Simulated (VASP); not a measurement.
A run of VASP 6.6.1 is set up as follows.

File INCAR:

```
SYSTEM = CdSe
PREC = Accurate ; ENCUT = 520
EDIFF = 1E-8 ; ISMEAR = 0
SIGMA = 0.01 ; LREAL = .False.
LASPH = .True. ; NELM = 60
ALGO = Normal ; ISIF = 2
LWAVE = .False. ; LCHARG = .False.
METAGGA = R2SCAN ; LMIXTAU = .True.
LCALCEPS = .True.
```

The input KPOINTS:

```
regular mesh
0
Gamma
  6 6 6
  0 0 0
```

The input POSCAR:

```
CdSe
1.0
   -0.0398307578      3.0586280172      3.0586280172
    3.0586280172     -0.0398307578      3.0586280172
    3.0586280172      3.0586280172     -0.0398307578
Cd Se
1 1
Direct
   -0.0013673382     -0.0013673382     -0.0013673382
    0.2513673382      0.2513673382      0.2513673382
```

Potentials or basis: VASP PAW PBE potentials, release 64 (Cd, Se).

The run is started by

```sh
$ cat potpaw_PBE.64/Cd/POTCAR potpaw_PBE.64/Se/POTCAR > POTCAR
$ mpirun -np 1 vasp_std > vasp.out
```

(1) Estimate the electronic dielectric tensor (diagonal).

(2) Predict the Born charges (mean of the diagonal).

(3) Estimate the band gap on the k mesh.

Results:

(1) 6.40.

(2) Cd +2.27; Se -2.27 e.

(3) 0.95 eV.

Caveat: the cell differs from its parent crystal (epitaxial 111 strain +1.0%); the structure was generated, so it needn't be the stable form of CdSe.

Time and hardware: a run of the VASP calculation behind this (2 atoms in its input) took 29 min (wall time) on one MPI rank of Intel Xeon Platinum 8488C (Sapphire Rapids). The host was shared, so the time is rough.

Follow-up:

The output of the VASP run above holds a warning:

```
One or more components of EFIELD_PEAD are too large for comfort. In
all probability, you are too near to the onset of Zener tunneling.
Possible SOLUTIONS:
) Choose a smaller electric field.
) Use a less dense grid of k-points.
```

The finite field is too strong for this gap and k mesh. Near the onset of Zener tunnelling the polarised state is no longer stable, and the response needn't be linear. A weaker field also needs a tight EDIFF, as the signal shrinks with it.

So the calculation was run again with this line in the INCAR, all else as before:

```
EFIELD_PEAD = 0.002 0.002 0.002
```

The warning no longer appears.

|  | first run | second run |
| --- | --- | --- |
| electronic dielectric constant, mean of the diagonal | 6.40 | 6.32 |
| largest Born charge in size, mean of the diagonal (e) | 2.27 | 2.27 |

With the change the dielectric constant falls by 0.08 (1.3 %). The weaker field's signal is nearer the noise of the electronic convergence, so the difference is a guide to the uncertainty rather than a correction.

Both runs used VASP 6.6.1, the later one in a build with local bug fixes that don't change this comparison. The second took 13 min on one core of an Intel Xeon 6975P-C, on a shared host.
